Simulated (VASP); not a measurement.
Crystal: MgO.

```
Mg O
1.0
     3.48402    0.00000    0.00000
    -1.74201    3.01725    0.00000
     0.00000    0.00000    4.18532
Mg O
2 2
Direct
  0.33333 0.66667 0.25000
  0.66667 0.33333 0.75000
  0.66667 0.33333 0.25000
  0.33333 0.66667 0.75000
```

Base run:

| Quantity | Value |
| --- | --- |
| Program | VASP 6.6.1 |
| Functional | LDA |
| Potentials or basis | VASP PAW LDA potentials, release 64 (Mg_sv, O) |
| Cutoff | 600 eV |
| k mesh | 6 × 6 × 4 |
| Occupations | gaussian, width 0.01 eV |
| Spin | no spin polarisation |

Its results: band gap on the k mesh 3.34 eV, direct; pressure -3.8 GPa.

Task: The run is repeated on the same cell with these changes: potentials or basis from VASP PAW LDA potentials, release 64 (Mg_sv, O) to VASP PAW LDA potentials, release 64 (Mg, O); cutoff from 600 eV to 520 eV; further incar settings from ALGO = Normal; EDIFF = 1e-06; NBANDS = 24 to ALGO = Normal; EDIFF = 1e-06; NBANDS = 16; valence electrons from 32 to 16. What comes out?

Result: Band gap on the k mesh 3.33 eV, direct; pressure -5.8 GPa.

Caveats: the cutoff is under 1.25 times the usual one of these potentials, so pressure, stress and relaxed cells hold a basis-set (Pulay) error (some runs).


Refining the calculation:

There is a fault in the input of one of the VASP runs behind these results (MgO, LDA, 6×6×4 mesh, Mg_sv). ENCUT = 600 eV leaves little margin over the default cutoff (ENMAX) of the Mg_sv potential. An incomplete basis shows most in the stress, where it acts as a false pressure (Pulay stress), and so also in a relaxed cell. The usual choice for stresses is about 1.3 times the largest ENMAX.

The run was repeated with this line in the INCAR, and nothing else changed:

```
ENCUT = 650
```

|  | first run | second run |
| --- | --- | --- |
| pressure (GPa) | -3.79 | -4.11 |
| gap on the k mesh (eV) | 3.34 | 3.34 |

With the change the pressure falls by 0.32 GPa. As far as this setting goes, the second run's values are the better ones. The other settings and the input cell are as before, and weren't tested.

Both runs used VASP 6.6.1, the later one in a build with local bug fixes that don't change this comparison. The second took 12 s on one core of an Intel Xeon 6975P-C, on a shared host.

Launch command of the runs: `mpirun -np 1 vasp_std > vasp.out`
